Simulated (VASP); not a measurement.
# K2Te: a GW gap and what it depends on, part 2 of 2

Aim: test the GW correction to the gap of K2Te. The starting structure is a measured crystal structure from the Crystallography Open Database. Cell and atoms stay as given.

VASP 6.6.1.

Results so far: G0W0 (response cutoff 100 eV, 2×2×2 mesh) 3.34 eV; G0W0 (response cutoff 160 eV, 2×2×2 mesh) 3.42 eV; G0W0 (response cutoff 240 eV, 2×2×2 mesh) 3.45 eV.

### Step 5. GW0 with iterated eigenvalues (response cutoff 160 eV, 2×2×2 mesh)

Level of this step: evGW0 on LDA; plane waves and PAW (Te_GW, K_sv_GW) (VASP).

It reads the orbitals and their derivatives (WAVECAR and WAVEDER) of a run with the empty bands, which follows a ground-state run; neither is shown.

Input file INCAR:

```
SYSTEM = K2Te
PREC = Accurate
ENCUT = 300
ISMEAR = 0
SIGMA = 0.01
LREAL = .FALSE.
GGA = CA
NBANDS = 644
ALGO = EVGW0
NELMGW = 4
ENCUTGW = 160
NOMEGA = 40
PRECFOCK = Fast
NBANDSGW = 20
LWAVE = .FALSE.
LCHARG = .FALSE.
```

Input file POSCAR:

```
K2Te
1.0
    0.0000000000      4.1165000000      4.1165000000
    4.1165000000      0.0000000000      4.1165000000
    4.1165000000      4.1165000000      0.0000000000
Te K
1 2
Direct
    0.0000000000      0.0000000000      0.0000000000
    0.7500000000      0.7500000000      0.7500000000
    0.2500000000      0.2500000000      0.2500000000
```

Input file KPOINTS:

```
Automatic mesh
0
Gamma
2 2 2
0 0 0
```

PAW data sets: Te_GW and K_sv_GW (LDA family, release 64).

The run is started by

```bash
> mpirun -np 4 vasp_std
```

Log:

```text
[banner, memory and clock lines left out]
running    4 mpi-ranks, on    1 nodes
[...]
[... a notice as in an earlier step ...]

 LDA part: xc-table for (Slater(with rela. corr.)+CA(PZ))
 , standard interpolation
 found WAVECAR, reading the header
 POSCAR, INCAR and KPOINTS ok, starting setup
[...]
reading WAVECAR
 the WAVECAR file was read successfully
 initial charge from wavefunction
 available memory per node:    257.82 GB, setting MAXMEM to    264011

 The Fermi energy was updated, please check that it is located mid-gap
 values below the HOMO (VB) or above the LUMO (CB) will cause erroneous energies
 E-fermi :   1.6756

 calculate exact exchange contribution
 the WAVEDER file was read successfully
energies w=
    0.000    0.000    0.776    0.000    1.546    0.000    2.308    0.000
    3.058    0.000    3.793    0.000    4.512    0.000    5.215    0.000
    5.903    0.000    6.576    0.000    7.238    0.000    7.890    0.000
[...]
performed        826000 updates of chi_q(r,r)
 total number of BLAS operations       2670.28 Gflops
 resolving degeneracies of screened two electron integrals

 calculate QP shifts <psi_nk| G(iteration)W_0 |psi_nk>: iteration 3
 allocating  10 responsefunctions rank=   648
 shmem allocating  40 responsefunctions rank=   648
 response function shared by NCSHMEM nodes    1
 Doing           10  frequencies on each core in blocks of           40
NQ=   1    0.0000    0.0000    0.0000,
|.........|.........|.........|.........|.........|.........|.........|.........
 performed        198000 updates of chi_q(r,r)
 total number of BLAS operations        661.06 Gflops
NQ=   2    0.5000    0.0000    0.0000,
|.........|.........|.........|.........|.........|.........|.........|.........
 performed        525000 updates of chi_q(r,r)
 total number of BLAS operations       1694.11 Gflops
NQ=   3    0.5000    0.5000    0.0000,
|.........|.........|.........|.........|.........|.........|.........|.........
 performed        826000 updates of chi_q(r,r)
 total number of BLAS operations       2670.28 Gflops
 resolving degeneracies of screened two electron integrals

 calculate QP shifts <psi_nk| G(iteration)W_0 |psi_nk>: iteration 4
 entering main loop
```

It took 1.8 min on 4 MPI ranks of Intel Xeon 6975P-C (Granite Rapids), shared host; peak memory 2.1 GiB; 7.2 min of CPU time.

Parts of OUTCAR (step 5):

```text
 QP shifts <psi_nk| G(iteration)W_0 |psi_nk>: iteration 2
 k-point   1 :       0.0000    0.0000    0.0000
  band No. old QP-enery  QP-energies   sigma(KS)   T+V_ion+V_H  V^pw_x(r,r')   Z            occupation Imag(sigma)
    ...
      9      -8.7388      -9.0207     -12.6938       3.5493     -17.0236       0.6948       2.0000       1.2424
     10      -0.3158      -0.5284     -11.1191      10.5154     -12.3262       0.7384       2.0000       0.2185
     11      -0.3158      -0.5284     -11.1191      10.5154     -12.3262       0.7384       2.0000       0.2185
     12      -0.3158      -0.5284     -11.1191      10.5154     -12.3262       0.7384       2.0000       0.2185
     13       3.1372       3.2265      -5.5752       8.8265      -2.4703       0.7827       0.0000      -0.2181
     14       6.5851       6.7670      -6.8755      13.6987      -3.3010       0.7640       0.0000      -0.2500
     15       6.5851       6.7670      -6.8755      13.6987      -3.3010       0.7640       0.0000      -0.2500
     16       7.6429       7.7697      -6.9672      14.7770      -3.3664       0.7599       0.0000      -0.2722
    ...

 QP shifts <psi_nk| G(iteration)W_0 |psi_nk>: iteration 3
 k-point   1 :       0.0000    0.0000    0.0000
  band No. old QP-enery  QP-energies   sigma(KS)   T+V_ion+V_H  V^pw_x(r,r')   Z            occupation Imag(sigma)
    ...
      9      -9.0207      -9.0930     -12.6742       3.5493     -17.0236       0.6943       2.0000       1.2551
     10      -0.5284      -0.5729     -11.1041      10.5154     -12.3262       0.7374       2.0000       0.2200
     11      -0.5284      -0.5729     -11.1041      10.5154     -12.3262       0.7374       2.0000       0.2200
     12      -0.5284      -0.5729     -11.1041      10.5154     -12.3262       0.7374       2.0000       0.2200
     13       3.2265       3.2408      -5.5818       8.8265      -2.4703       0.7829       0.0000      -0.2187
     14       6.7670       6.7976      -6.8916      13.6987      -3.3010       0.7638       0.0000      -0.2512
     15       6.7670       6.7976      -6.8916      13.6987      -3.3010       0.7638       0.0000      -0.2512
     16       7.7697       7.7912      -6.9789      14.7770      -3.3664       0.7589       0.0000      -0.2723
    ...

 QP shifts <psi_nk| G(iteration)W_0 |psi_nk>: iteration 4
 k-point   1 :       0.0000    0.0000    0.0000
  band No. old QP-enery  QP-energies   sigma(KS)   T+V_ion+V_H  V^pw_x(r,r')   Z            occupation Imag(sigma)
    ...
      9      -9.0930      -9.1108     -12.6684       3.5493     -17.0236       0.6849       2.0000       1.2598
     10      -0.5729      -0.5825     -11.1014      10.5154     -12.3262       0.7370       2.0000       0.2203
     11      -0.5729      -0.5825     -11.1014      10.5154     -12.3262       0.7370       2.0000       0.2203
     12      -0.5729      -0.5825     -11.1014      10.5154     -12.3262       0.7370       2.0000       0.2203
     13       3.2408       3.2429      -5.5831       8.8265      -2.4703       0.7837       0.0000      -0.2189
     14       6.7976       6.8024      -6.8949      13.6987      -3.3010       0.7638       0.0000      -0.2515
     15       6.7976       6.8024      -6.8949      13.6987      -3.3010       0.7638       0.0000      -0.2515
     16       7.7912       7.7944      -6.9815      14.7770      -3.3664       0.7589       0.0000      -0.2725
    ...

[... 3 parts as in an earlier step ...]

[... 1 further part left out ...]
[key lines of the parts left out:]
E-fermi :   1.6756
```

GW0 with iterated eigenvalues (response cutoff 160 eV, 2×2×2 mesh): the quasiparticle gap on this mesh is 3.789 eV, +1.935 eV from the LDA gap on the same points, with 644 bands.

### Step 6. G0W0 (response cutoff 100 eV, 4×4×4 mesh)

It reads the orbitals and their derivatives (WAVECAR and WAVEDER) of a run with the empty bands, which follows a ground-state run; neither is shown.

INCAR: that of step 5 with these lines changed.

```diff
@@ -7,6 +7,6 @@
 GGA = CA
-NBANDS = 644
+NBANDS = 320
 ALGO = EVGW0
-NELMGW = 4
-ENCUTGW = 160
+NELMGW = 1
+ENCUTGW = 100
 NOMEGA = 40
```

POSCAR is that of step 5.

Input file KPOINTS:

```
Automatic mesh
0
Gamma
4 4 4
0 0 0
```

The run is started by

```bash
> mpirun -np 4 vasp_std
```

Log:

```text
[banner, memory and clock lines left out]
running    4 mpi-ranks, on    1 nodes
[...]
[... a notice as in an earlier step ...]

 LDA part: xc-table for (Slater(with rela. corr.)+CA(PZ))
 , standard interpolation
 found WAVECAR, reading the header
 POSCAR, INCAR and KPOINTS ok, starting setup
[...]
reading WAVECAR
 the WAVECAR file was read successfully
 initial charge from wavefunction
 available memory per node:    267.83 GB, setting MAXMEM to    274254

 The Fermi energy was updated, please check that it is located mid-gap
 values below the HOMO (VB) or above the LUMO (CB) will cause erroneous energies
 E-fermi :   1.6195

 calculate exact exchange contribution
 the WAVEDER file was read successfully
energies w=
    0.000    0.000    0.848    0.000    1.691    0.000    2.524    0.000
    3.343    0.000    4.147    0.000    4.934    0.000    5.702    0.000
    6.454    0.000    7.190    0.000    7.914    0.000    8.627    0.000
[...]
total number of BLAS operations       2016.88 Gflops
NQ=   4    0.2500    0.2500    0.0000,
|.........|.........|.........|.........|.........|.........|.........|.........
 performed       3362000 updates of chi_q(r,r)
 total number of BLAS operations       2749.40 Gflops
NQ=   5    0.5000    0.2500    0.0000,
|.........|.........|.........|.........|.........|.........|.........|.........
 performed       4603000 updates of chi_q(r,r)
 total number of BLAS operations       3734.57 Gflops
NQ=   6   -0.2500    0.2500    0.0000,
|.........|.........|.........|.........|.........|.........|.........|.........
 performed       5716000 updates of chi_q(r,r)
 total number of BLAS operations       4618.14 Gflops
NQ=   7    0.5000    0.5000    0.0000,
|.........|.........|.........|.........|.........|.........|.........|.........
 performed       6470000 updates of chi_q(r,r)
 total number of BLAS operations       5259.78 Gflops
NQ=   8   -0.2500    0.5000    0.2500,
|.........|.........|.........|.........|.........|.........|.........|.........
 performed       7429000 updates of chi_q(r,r)
 total number of BLAS operations       5987.95 Gflops
 resolving degeneracies of screened two electron integrals

 calculate QP shifts <psi_nk| G(iteration)W_0 |psi_nk>: iteration 1
 entering main loop
```

Wall time 1.8 min (4 MPI ranks); peak memory 1.6 GiB; 6.9 min of CPU time.

From OUTCAR (step 6):

```text
 QP shifts <psi_nk| G(iteration)W_0 |psi_nk>: iteration 1
 for sc-GW calculations column KS-energies equals QP-energies in previous step
 and V_xc(KS)=  KS-energies - (<T + V_ion + V_H > + <T+V_H+V_ion>^1  + <V_x>^1)
 k-point   1 :       0.0000    0.0000    0.0000
  band No.  KS-energies  QP-energies   sigma(KS)   V_xc(KS)     V^pw_x(r,r')   Z            occupation Imag(sigma)
    ...
      9      -7.9097      -8.6401     -12.3850     -11.3432     -17.0213       0.7010       2.0000       1.3639
     10       0.6149      -0.2840     -11.0398      -9.8263     -12.0822       0.7408       2.0000       0.1948
     11       0.6149      -0.2840     -11.0398      -9.8263     -12.0822       0.7408       2.0000       0.1948
     12       0.6149      -0.2840     -11.0398      -9.8263     -12.0822       0.7408       2.0000       0.1948
     13       2.5755       3.2118      -5.4685      -6.2605      -2.8800       0.8034       0.0000      -0.1454
     14       5.4965       6.7451      -6.5920      -8.1929      -3.3474       0.7799       0.0000      -0.2089
     15       5.4965       6.7451      -6.5920      -8.1929      -3.3474       0.7799       0.0000      -0.2089
     16       6.9240       7.7687      -6.7532      -7.8493      -3.4508       0.7706       0.0000      -0.2579
    ...

[... 1 part as in an earlier step ...]

[... 2 further parts left out ...]
[key lines of the parts left out:]
E-fermi :   1.6195
```

G0W0 (response cutoff 100 eV, 4×4×4 mesh): the quasiparticle gap on this mesh is 3.470 eV, +1.558 eV from the LDA gap on the same points, with 320 bands.

### Step 7. Comparison

```tsv
run	LDA gap on the mesh (eV)	GW gap (eV)	correction (eV)	bands
G0W0 (response cutoff 100 eV, 2×2×2 mesh)	1.854	3.339	1.485	320
G0W0 (response cutoff 160 eV, 2×2×2 mesh)	1.854	3.422	1.569	644
G0W0 (response cutoff 240 eV, 2×2×2 mesh)	1.854	3.454	1.6	1180
GW0 with iterated eigenvalues (response cutoff 160 eV, 2×2×2 mesh)	1.854	3.789	1.935	644
G0W0 (response cutoff 100 eV, 4×4×4 mesh)	1.912	3.47	1.558	320
```

### Step 8. Summary of results

```yaml
gap_g0w0_response_cutoff_100_ev_2x2x2_mesh: 3.339 eV
gap_g0w0_response_cutoff_160_ev_2x2x2_mesh: 3.422 eV
gap_g0w0_response_cutoff_240_ev_2x2x2_mesh: 3.454 eV
gap_gw0_with_iterated_eigenvalues_response_cutoff_160_ev_2x2x2_mesh: 3.789 eV
gap_g0w0_response_cutoff_100_ev_4x4x4_mesh: 3.470 eV
```

What this shows: The correction to the LDA gap of K2Te is +1.485 eV at a response cutoff of 100 eV, +1.569 eV at a response cutoff of 160 eV, +1.600 eV at a response cutoff of 240 eV. The number of bands rises with the cutoff. On a 4×4×4 mesh in place of 2×2×2 the correction is +1.558 eV against +1.485 eV. The gap is read at the same k-points on both, so the correction itself hangs on the mesh. Iterating the eigenvalues in G raises the gap by +0.366 eV. Spin-orbit coupling is left out, which with elements this heavy can change the gap by tenths of an eV or more. From a response cutoff of 160 to 240 eV the correction still moves by +0.031 eV, so cutoff and bands aren't shown to be converged. The LDA gap along the bands, from another run on this structure, is 1.909 eV. On the 2×2×2 mesh it is 1.854 eV, lower, since the two runs differ in mesh, cutoff and data sets. On the 4×4×4 mesh it is 1.912 eV, so this mesh comes close to the edges. Further runs on this material are not shown.

### Going back to the frequency grid

The main run discussed here is from an earlier part, so its input isn't shown above.

The frequency grid of the run of G0W0 on LDA for K2Te with 1180 bands and a gap of 3.454 eV drew no warning, which doesn't mean that it is fine enough. NOMEGA = 40 has to cover frequencies up to 290 eV, and near 10 eV its points are 0.65 eV apart. Unless CSHIFT is set, fewer frequencies also mean a wider broadening of the response, and a wide broadening shifts the quasiparticle levels.

The rerun takes more frequencies, sets the end of the grid's dense part (OMEGAMAX), and fixes CSHIFT so that grid and broadening can be tested one at a time. After a fresh ground state and empty bands, the GW step runs with these changes:

```diff
-NOMEGA = 40
+NOMEGA = 768
+MAXMEM = 1400
+OMEGAMAX = 30
+CSHIFT = 0.2
```

MAXMEM only caps each rank's memory. Started by `mpirun -np 20 vasp_std`, it gives these band edges in OUTCAR:

```text
 k-point   2 :       0.5000    0.0000    0.0000
  band No.  KS-energies  QP-energies   sigma(KS)   V_xc(KS)     V^pw_x(r,r')   Z            occupation Imag(sigma)
    ...
     12       0.7486      -0.2370     -11.3345      -9.9536     -12.4836       0.7138       2.0000       0.0320
    ...
 k-point   1 :       0.0000    0.0000    0.0000
  band No.  KS-energies  QP-energies   sigma(KS)   V_xc(KS)     V^pw_x(r,r')   Z            occupation Imag(sigma)
    ...
     13       2.6025       3.0231      -5.6661      -6.2240      -2.4703       0.7538       0.0000      -0.0611
```

All runs of the test:

| run | NOMEGA | OMEGAMAX (eV) | CSHIFT (eV) | spacing near 10 eV (eV) | gap (eV) | wall time |
| --- | --- | --- | --- | --- | --- | --- |
| first run | 40 | default | default | 0.65 | 3.454 | 2.3 min |
| the same again | 40 | default | default | 0.65 | 3.454 | 1.9 min |
| test | 192 | 30 | 0.4 | 0.30 | 3.300 | 5.9 min |
| test | 192 | 30 | 0.2 | 0.30 | 3.269 | 6 min |
| test | 384 | 30 | 0.2 | 0.15 | 3.252 | 11 min |
| rerun | 768 | 30 | 0.2 | 0.08 | 3.260 | 25 min |
| test | 768 | 30 | 0.1 | 0.08 | 3.266 | 24 min |

Doubling the grid from 384 to 768 points moves the gap by 8 meV. Halving the broadening from 0.4 to 0.2 eV moves it by 31 meV, and halving it again by 6 meV. So the frequency integration is now good to about 0.02 eV. The first run was on 4 MPI ranks of Intel Xeon 6975P-C (Granite Rapids), shared host. The new runs used another build of VASP 6.6.1, on 20 MPI ranks of AMD EPYC (Zen 3) in a virtual machine, shared host.

Each of these GW runs was repeated in this way:

| run | first gap (eV) | rerun (eV) | change (eV) | direct gap (eV) | NOMEGA | last doubling (eV) | wall time, on various hosts |
| --- | --- | --- | --- | --- | --- | --- | --- |
| G0W0 on LDA, 320 bands, ENCUTGW 100 eV, 2×2×2 mesh | 3.339 | 3.162 | -0.177 | 3.373 → 3.202 | 40 → 384 | -0.010 | 7.6 s (4 ranks) → 58 s (4 ranks) |
| G0W0 on LDA, 644 bands, ENCUTGW 160 eV, 2×2×2 mesh | 3.422 | 3.245 | -0.178 | 3.453 → 3.282 | 40 → 384 | -0.008 | 29 s (4 ranks) → 3.3 min (28 ranks) |
| evGW0 on LDA, 644 bands, ENCUTGW 160 eV, 2×2×2 mesh (step 5) | 3.789 | 3.625 | -0.164 | 3.825 → 3.660 | 40 → 384 | +0.013 | 1.8 min (4 ranks) → 13 min (28 ranks) |
| G0W0 on LDA, 1180 bands, ENCUTGW 240 eV, 2×2×2 mesh | 3.454 | 3.260 | -0.194 | 3.481 → 3.296 | 40 → 768 | +0.008 | 2.3 min (4 ranks) → 25 min (20 ranks) |
| G0W0 on LDA, 320 bands, ENCUTGW 100 eV, 4×4×4 mesh (step 6) | 3.470 | 3.369 | -0.101 | 3.496 → 3.400 | 40 → 384 | -0.002 | 1.8 min (4 ranks) → 3.9 min (8 ranks) |

The coarse grids put every gap too high, by 0.10 to 0.19 eV. The reruns' values replace them. The error isn't the same in every run: differences between these gaps change by up to 0.09 eV, so comparisons between the runs should be read from the reruns too. Any other number above that rests on the quasiparticle levels is still that of the coarse grid. Convergence in the bands, the response cutoff and the k mesh is a separate matter, which this test doesn't settle.

[Lines on the potential files, build, host, timing and source positions are cut from VASP's logs without a mark.]

[Logs are printed without paths, hosts, clocks, repeated set-up lines and the standing remarks that a program may print on its own settings, such as how far it seeks lower states.]

[Hosts, paths, dates, database ids (printed as entryN), source tags and the programs' standing remarks are cut or masked in the printed files.]
